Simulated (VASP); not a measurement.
BP: dielectric tensor with r2SCAN

BP:

```
B P
1.0
     0.00000    2.31368    2.24983
     2.31368    0.00000    2.24983
     2.31368    2.31368    0.00000
B P
1 1
Cartesian
  0.0000 0.0000 0.0000
  1.1568 1.1568 1.1249
```

This cell differs from its parent crystal: epitaxial xy strain +2.0%.

| Item | Value |
| --- | --- |
| Program | VASP 6.6.1 |
| Task | dielectric tensor |
| Functional | r2SCAN |
| Potentials or basis | VASP PAW PBE potentials, release 64 (B, P) |
| Cutoff | 520 eV |
| k mesh | 8 × 8 × 8 |
| Occupations | gaussian, width 0.01 eV |
| Spin | no spin polarisation |
| Dipole correction | no |
| Further INCAR settings | ALGO = Normal; EDIFF = 1e-08 |

| Property | Result |
| --- | --- |
| Band gap on the k mesh | 1.08 eV (least direct gap 3.30 eV) |
| Electronic dielectric tensor (diagonal) | 8.80, 8.80, 8.40 |
| Born charges (mean of the diagonal) | B -0.34; P +0.34 e |

Levels at points of the mesh, in eV from the valence-band top:
| k point | band 2 | band 3 | band 4 | band 5 | band 6 | band 7 |
| --- | --- | --- | --- | --- | --- | --- |
| (0.00, 0.00, 0.00) | -0.28 | -0.28 | 0.00 | 3.30 | 3.47 | 3.47 |
| (0.50, 0.00, 0.00) | -9.46 | -2.19 | -1.83 | 3.67 | 4.69 | 5.05 |
| (0.50, 0.50, 0.00) | -8.98 | -4.61 | -4.61 | 1.20 | 1.49 | 12.57 |
| (0.50, 0.00, 0.50) | -9.23 | -4.34 | -4.29 | 1.52 | 1.89 | 12.26 |

Electronic dielectric tensor:
```
8.80 0.00 0.00
0.00 8.80 0.00
0.00 0.00 8.40
```

Born effective charge tensors (e):
atom 1, B
```
-0.32  0.00  0.00
 0.00 -0.32  0.00
 0.00  0.00 -0.36
```
atom 2, P
```
0.32 0.00 0.00
0.00 0.32 0.00
0.00 0.00 0.36
```

Dipole moments of the cell (e·Å, modulo the quantum; the electronic one includes what the last applied field induces): ionic 5.784, 5.784, 5.625; electronic 0.001, 0.001, 0.011

Wall time 18 min on 1 thread of Intel(R) Xeon(R) Platinum 8259CL CPU @ 2.50GHz (Skylake/Cascade Lake), with other jobs on the host, peak memory 0.32 GiB.

Caveat: the cell differs from its parent crystal (epitaxial xy strain +2.0%). A k mesh can miss the band edges.

A second look at the settings:

There is a warning in the output of the VASP run above:

```
One or more components of EFIELD_PEAD are too large for comfort. In
all probability, you are too near to the onset of Zener tunneling.
Possible SOLUTIONS:
) Choose a smaller electric field.
) Use a less dense grid of k-points.
```

The finite field is too strong for this gap and k mesh. Near the onset of Zener tunnelling the polarised state is no longer stable, and the response needn't be linear. A weaker field also needs a tight EDIFF, as the signal shrinks with it.

The run was repeated with this line in the INCAR, all else as before:

```
EFIELD_PEAD = 0.002 0.002 0.002
```

The warning no longer appears.

|  | first run | second run |
| --- | --- | --- |
| electronic dielectric constant, mean of the diagonal | 8.67 | 8.63 |

Here the values hardly move, which could only be known by checking.

Both runs used VASP 6.6.1, the later one in a build with local bug fixes. The second took 9.1 min on one core of an Intel Xeon Platinum 8375C, on a shared host.

Command line:

```sh
cat potpaw_PBE.64/B/POTCAR potpaw_PBE.64/P/POTCAR > POTCAR
mpirun -np 1 vasp_std > vasp.out
```
